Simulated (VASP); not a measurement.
# HfTi9 in VASP: further runs, part 2 of 2

VASP 6.6.1. The steps go on from the part before.

**3. Single point, PBE**

File INCAR:

```
SYSTEM = HfTi9
PREC = Accurate
ENCUT = 400
EDIFF = 1E-6
ISMEAR = -1
SIGMA = 0.2499
LREAL = Auto
LASPH = .True.
NELM = 120
ALGO = Normal
ISIF = 2
LWAVE = .False.
LCHARG = .True.
GGA = PE
LELF = .True.
LVHAR = .True.
NBANDS = 134
ISYM = -1
GGA_COMPAT = .False.
```

File KPOINTS:

```
explicit points
1
Reciprocal
  0.25000000   0.25000000   0.25000000 1
```

File POSCAR:

```
HfTi9
1.0
    7.2123050000      0.3730170000      0.2320640000
    0.3730170000      7.2034180000     -0.0335060000
    0.2320640000     -0.0335060000      7.4116840000
Ti Hf
18 2
Direct
    0.5393413412      0.4317072938      0.6172201993
    0.8299010462      0.7193066115      0.6996774189
    0.0976407489      0.6723683053      0.0984484052
    0.7420432988      0.3865830360      0.8613372231
   -0.0733238311      0.9396189639      0.3280344514
    0.9471233216      0.0824914989      0.9471094199
    0.5797284619      0.0391597559      0.7854611693
    0.5099526055      0.8325312911      0.4266363963
    0.4558302411      0.4959528612      0.1105532302
    0.0268911926      0.3218763371      0.2064308612
    0.2129884347      0.3078180797      0.8124098119
    0.7247605390      0.8286106193      0.0901824198
    0.1471212326      0.9476430795      0.6496131226
    0.8029823388      0.5003925309      0.2868628585
    0.4473477363      0.7176569421      0.8132646384
    0.6548945701      0.1624455773      0.2045067555
    0.2036561680      0.5905575076      0.5298392315
    0.9066484661      0.2616232325      0.5745476303
    0.2943942203      0.9645276141      0.0583067440
    0.2621484809      0.1781893831      0.4461723123
```

Potentials or basis: VASP PAW PBE potentials, release 64 (Ti_sv, Hf_pv).

The run is started by

```console
cat potpaw_PBE.64/Ti_sv/POTCAR potpaw_PBE.64/Hf_pv/POTCAR > POTCAR
mpirun -np 1 vasp_std > vasp.out
```

OUTCAR:

```text
SYSTEM = HfTi9
   PREC = Accurate
   ENCUT = 400
   EDIFF = 1E-6
   ISMEAR = -1
   LREAL = Auto
   LASPH = .True.
   NELM = 120
   ISIF = 2
   GGA = PE
   ISYM = -1

 ion  position               nearest neighbor table
   1  0.539  0.432  0.617-   4 2.40  15 2.52  17 2.69  18 2.80  11 2.91  20 3.16
   2  0.830  0.719  0.700-   4 2.80   7 2.82  15 2.84
   3  0.098  0.672  0.098-  19 2.67   5 2.71  10 2.75   9 2.77  12 2.82  14 2.87
   4  0.742  0.387  0.861-   1 2.40  18 2.49   6 2.62   9 2.73   2 2.80
[... 305 lines left out ...]
  Total        0.3262779      5.3661928     -4.4397177     -7.3573126      0.0964078     -3.7645780
  in kB        1.3626616     22.4112773    -18.5419622    -30.7269568      0.4026358    -15.7223202
  external PRESSURE =       1.7439922 kB  Pullay stress =       0.0000000 kB

 VOLUME and BASIS-vectors are now :
 -----------------------------------------------------------------------------
  energy-cutoff  :      400.00
  volume of cell :      383.63
      direct lattice vectors                 reciprocal lattice vectors
     7.212305000  0.373017000  0.232064000     0.139166959 -0.007226949 -0.004390067
     0.373017000  7.203418000 -0.033506000    -0.007226949  0.139201202  0.000855567
     0.232064000 -0.033506000  7.411684000    -0.004390067  0.000855567  0.135063427

 POSITION                                       TOTAL-FORCE (eV/Angst)
 -----------------------------------------------------------------------------------
      4.19416      3.29027      4.68534        -0.802521     -0.333694     -1.930673
      6.41618      5.46759      5.35428         0.372743     -0.073404     -0.306188
      0.97787      4.87647      0.72980        -0.030505     -0.745075     -0.840954
      5.69593      3.03265      6.54321         0.902245      0.503750      2.645205
      7.11009      7.10314      2.61485         0.834323      0.234615      1.258274
      7.08150      0.91578      7.23671        -0.823753     -0.993706     -0.034040
[... 12 lines left out ...]
      2.49658      7.05576      0.46815         0.718106      1.329723      1.711076
      2.06070      1.36641      3.36175         2.192498      1.182586     -1.470994
 -----------------------------------------------------------------------------------
    total drift:                               -0.010232      0.000844      0.006521

  FREE ENERGIE OF THE ION-ELECTRON SYSTEM (eV)
  ---------------------------------------------------
  free  energy   TOTEN  =      -155.5648943125 eV

  energy  without entropy=     -148.9451807465  energy(sigma->0) =     -152.25503753
```

It took 2.4 min on 1 thread of AMD EPYC 9R45 (Zen 5), shared host; peak memory 0.31 GiB.

What came out:

* Free energy: -155.5649 eV
* Pressure: 0.2 GPa
* Largest force: 3.282 eV/Å

Forces on the atoms (eV/Å):
```
Ti  -0.803 -0.334 -1.931
Ti   0.373 -0.073 -0.306
Ti  -0.031 -0.745 -0.841
Ti   0.902  0.504  2.645
Ti   0.834  0.235  1.258
Ti  -0.824 -0.994 -0.034
Ti   0.581  1.274 -0.820
Ti   0.238 -0.571  0.254
Ti  -0.782 -0.214  0.618
Ti   1.960 -1.163 -1.328
Ti   0.257  0.726  0.802
Ti  -1.286 -1.543 -1.404
Ti  -0.042 -1.475  1.576
Ti  -2.048  2.422  0.845
Ti  -0.230 -0.365 -0.667
Ti  -1.183  0.673  0.320
Ti  -0.609 -0.543 -1.158
Ti  -0.220 -0.325 -0.070
Hf   0.718  1.330  1.711
Hf   2.192  1.183 -1.471
```

Levels at points of the mesh, in eV from the Fermi level:
```
           k point  band 114  band 115  band 116  band 117  band 118  band 119  band 120  band 121  band 122  band 123
(0.25, 0.25, 0.25)     -0.31     -0.24     -0.14     -0.09     -0.03      0.03      0.10      0.12      0.21      0.23
```

Caveat: the highest band isn't always empty, so the run may have too few bands; atoms lie so close that the PAW spheres overlap strongly, which falsifies energies and pressures; the atoms stand as in a frame of molecular dynamics; spin-orbit coupling is left out, which moves the levels of the heavy elements.

**4. Single point, PBE**

File INCAR:

```
PREC = Accurate ; ENCUT = 400
EDIFF = 1E-6 ; ISMEAR = -1
SIGMA = 0.2499 ; LREAL = Auto
LASPH = True ; NELM = 120
ALGO = Normal ; ISIF = 2
LWAVE = False ; LCHARG = False
GGA = PE ; ISYM = -1
NBANDS = 134 ; GGA_COMPAT = False
```

KPOINTS is that of step 3.

File POSCAR:

```
HfTi9
1.0
    7.2123050000      0.3730170000      0.2320640000
    0.3730170000      7.2034180000     -0.0335060000
    0.2320640000     -0.0335060000      7.4116840000
Ti Hf
18 2
Direct
    0.5268730567      0.3887968663      0.5983391573
    0.8524166533      0.6796407648      0.7075873479
    0.0751566845      0.6020592455      0.1425155790
    0.7114886888      0.4129254537      0.8727995647
   -0.0830241319      0.9461274000      0.3467955267
    0.9187386635      0.0880297579      0.9310058761
    0.5829618615      0.0529130986      0.7958828850
    0.4942125658      0.8354930900      0.4348072701
    0.4096427818      0.4968403581      0.1110099662
    0.0262320221      0.3065023288      0.1652952499
    0.1926189714      0.3380808882      0.8540890045
    0.6932611588      0.7989887398      0.0959549758
    0.1644308788      0.9246351327      0.6672199378
    0.7625766422      0.4613411360      0.2934129558
    0.4207342961      0.6910142004      0.8241859526
    0.6054960042      0.2132415383      0.1865408787
    0.2180735411      0.5461603443      0.4990865275
    0.9086880430      0.2884910998      0.5407111799
    0.2978000343      0.9557897621      0.0508760256
    0.2629271731      0.1626503113      0.4453974063
```

The run is started by

```console
cat potpaw_PBE.64/Ti_sv/POTCAR potpaw_PBE.64/Hf_pv/POTCAR > POTCAR
mpirun -np 1 vasp_std > vasp.out
```

It took 2.2 min on 1 thread of AMD EPYC 9R45 (Zen 5), shared host; peak memory 0.3 GiB.

The run converged. Its results:

* Free energy: -154.6652 eV
* Pressure: -0.2 GPa
* Largest force: 3.879 eV/Å

Forces on the atoms (eV/Å):
```
Ti  -0.215 -0.032 -0.715
Ti   0.196  0.736 -0.557
Ti  -0.259  3.580 -0.708
Ti   1.016 -0.024  1.560
Ti  -0.038  0.116  0.242
Ti  -0.345 -1.163 -0.096
Ti  -0.088 -0.269 -0.773
Ti   0.425 -0.873  0.343
Ti   0.045  0.136  1.096
Ti   1.031 -2.574  0.066
Ti   0.702 -0.155 -1.950
Ti  -0.166  0.084 -0.852
Ti  -0.449 -0.826  0.511
Ti  -1.589  3.429  0.873
Ti   0.356 -0.161 -1.467
Ti  -0.144 -3.273  0.106
Ti  -0.675  0.566 -0.505
Ti   0.221 -0.803  1.784
Hf  -1.050  0.650  1.928
Hf   1.027  0.855 -0.888
```

Stress tensor (GPa, compression positive):
```
-0.39 -1.85 -1.24
-1.85  1.43  0.06
-1.24  0.06 -1.67
```

Levels at points of the mesh, in eV from the Fermi level:
```csv
k point,band 114,band 115,band 116,band 117,band 118,band 119,band 120,band 121,band 122,band 123
"(0.25, 0.25, 0.25)",-0.27,-0.21,-0.18,-0.08,-0.03,0.03,0.09,0.15,0.19,0.26
```

Caveat: the highest band isn't always empty, so the run may have too few bands; the atoms stand as in a frame of molecular dynamics; spin-orbit coupling is left out, which moves the levels of the heavy elements.

**5. Single point, PBE**

File INCAR:

```
PREC = Accurate
ENCUT = 400
EDIFF = 1E-6
ISMEAR = -1
SIGMA = 0.05
LREAL = Auto
LASPH = T
NELM = 120
ALGO = Normal
ISIF = 2
LWAVE = F
LCHARG = F
GGA = PE
NBANDS = 134
ISYM = -1
GGA_COMPAT = F
```

KPOINTS is that of step 4.

File POSCAR:

```
HfTi9
1.0
    7.2123050000      0.3730170000      0.2320640000
    0.3730170000      7.2034180000     -0.0335060000
    0.2320640000     -0.0335060000      7.4116840000
Ti Hf
18 2
Direct
    0.5153994695      0.3996888925      0.5461686323
    0.8509746062      0.6543676039      0.6703984776
    0.0598890075      0.6732894773      0.0550097865
    0.7480255428      0.3900612723      0.9016484774
    0.9278703641      0.8981606054      0.3604038517
    0.8590871099      0.0267491507      0.9838658888
    0.5348313201      0.1061825910      0.7505450392
    0.4852450766      0.8336127130      0.4231625517
    0.4201226021      0.4398226141      0.0826123139
    0.0623798288      0.3334069903      0.1583493066
    0.1633439741      0.3739688374      0.7864541910
    0.6599390159      0.7409738620      0.0213074360
    0.1255321249      0.9007739676      0.7204091331
    0.7575785064      0.5352639636      0.2961777453
    0.4680595286      0.6908880429      0.7452553466
    0.5925287752      0.1562567834      0.2454853637
    0.2050772305      0.6027774230      0.4382508237
    0.8722957910      0.2549557299      0.5880097015
    0.2976942801      0.9867595941      0.0649689384
    0.2474784004      0.1715850543      0.4529791477
```

The run is started by

```console
cat potpaw_PBE.64/Ti_sv/POTCAR potpaw_PBE.64/Hf_pv/POTCAR > POTCAR
mpirun -np 1 vasp_std > vasp.out
```

Run time: 88 s. Hardware: 1 thread of AMD EPYC 9R45 (Zen 5), shared host; peak memory 0.3 GiB.

It converged, with:

| Item | Value |
| --- | --- |
| Free energy | -156.0140 eV |
| Pressure | -4.9 GPa |
| Largest force | 1.212 eV/Å |

Forces in eV/Å, atoms in the order of the input:
```
Ti   0.153 -0.050 -0.204
Ti   0.294  0.335 -0.436
Ti   0.226  0.062 -0.559
Ti  -0.218  0.096  0.336
Ti   0.144  0.485 -0.156
Ti   0.465  0.461 -0.216
Ti   0.143 -0.938  0.273
Ti   0.889  0.054 -0.822
Ti  -0.613  0.856 -0.137
Ti  -0.241 -0.572 -0.040
Ti   0.556 -0.221  0.080
Ti  -0.022  0.739  0.795
Ti   0.095  0.234 -0.160
Ti  -0.234 -0.079  0.460
Ti  -0.636  0.238  0.889
Ti   0.610 -0.562  0.482
Ti  -1.082 -0.119 -0.152
Ti   0.136 -0.622 -0.491
Hf  -0.161 -0.370 -0.175
Hf  -0.504 -0.027  0.230
```

Stress tensor (GPa, compression positive):
```
-5.57 -1.23 -0.64
-1.23 -4.79 -0.17
-0.64 -0.17 -4.21
```

Levels at points of the mesh, in eV from the Fermi level:
| k point | band 115 | band 116 | band 117 | band 118 | band 119 | band 120 | band 121 | band 122 |
| --- | --- | --- | --- | --- | --- | --- | --- | --- |
| (0.25, 0.25, 0.25) | -0.24 | -0.12 | -0.08 | -0.02 | 0.02 | 0.05 | 0.18 | 0.24 |

Caveat: the atoms stand as in a frame of molecular dynamics; spin-orbit coupling is left out, which moves the levels of the heavy elements.

**6. The runs side by side**

| cell | smearing | pressure (GPa) | largest force (eV/Å) |
| --- | --- | --- | --- |
| as given, atomic positions A | fermi-dirac 0.2499 eV | 0.8 | 3.32 |
| as given, atomic positions B | fermi-dirac 0.2499 eV | 0.2 | 3.28 |
| as given, atomic positions C | fermi-dirac 0.2499 eV | -0.2 | 3.88 |
| as given, atomic positions D | fermi-dirac 0.05 eV | -4.9 | 1.21 |

Alike in all rows: task single point; level PBE; potentials or basis VASP PAW PBE potentials, release 64 (Ti_sv, Hf_pv); no spin polarisation; k mesh 1 × 1 × 1, shifted; cutoff (eV) 400.

Caveats: the atoms stand as in a frame of molecular dynamics; spin-orbit coupling is left out, which moves the levels of the heavy elements; the highest band isn't always empty, so the run may have too few bands (at least some runs); atoms lie so close that the PAW spheres overlap strongly, which falsifies energies and pressures (at least some runs).

Total energies depend on the potentials used, so only differences within one code and one set of settings carry meaning.

Follow-up:

The output of some of the VASP runs behind these results holds a warning:

```
Your highest band is occupied at some k-points! Unless you are
performing a calculation for an insulator or semiconductor, without
unoccupied bands, you have included TOO FEW BANDS!! Please increase
the parameter NBANDS in file INCAR to ensure that the highest band
is unoccupied at all k-points. It is always recommended to include
a few unoccupied bands to accelerate the convergence of
molecular-dynamics runs (even for insulators or semiconductors),
since the presence of unoccupied bands improves wavefunction
prediction and helps to suppress 'band-crossings'.
```

With so few bands the highest one wasn't always empty. A run without an empty band can't tell whether further states should be occupied, and if they should, its results are off.

Each run in the table below was done again with the change shown and all else as before. The warning no longer appears. No other runs are compared here.

| run | change | quantity | first run | second run |
| --- | --- | --- | --- | --- |
| step 4: HfTi9, PBE, 1×1×1 mesh | NBANDS 134 → 188 | energy per atom, σ → 0 (eV) | -7.5671 | -7.5635 |
| step 3: HfTi9, PBE, 1×1×1 mesh, LELF .TRUE., LVHAR .TRUE. | NBANDS 134 → 188 | energy per atom, σ → 0 (eV) | -7.6128 | -7.6096 |
| HfTi9, PBE, 1×1×1 mesh, LELF .TRUE., LVHAR .TRUE.; its input isn't in this part, but step 6 uses its results | NBANDS 134 → 188 | pressure (GPa) | 0.81 | 0.87 |

As far as this setting goes, the second runs' values are the better ones. The other settings and the input cells are as before, and weren't tested. What the text above works out from the first values needs another look.

All runs used VASP 6.6.1, the later ones in a build with local bug fixes that don't change this comparison. The second runs took 143 s to 212 s each on one core of an Intel Xeon, on a shared host.
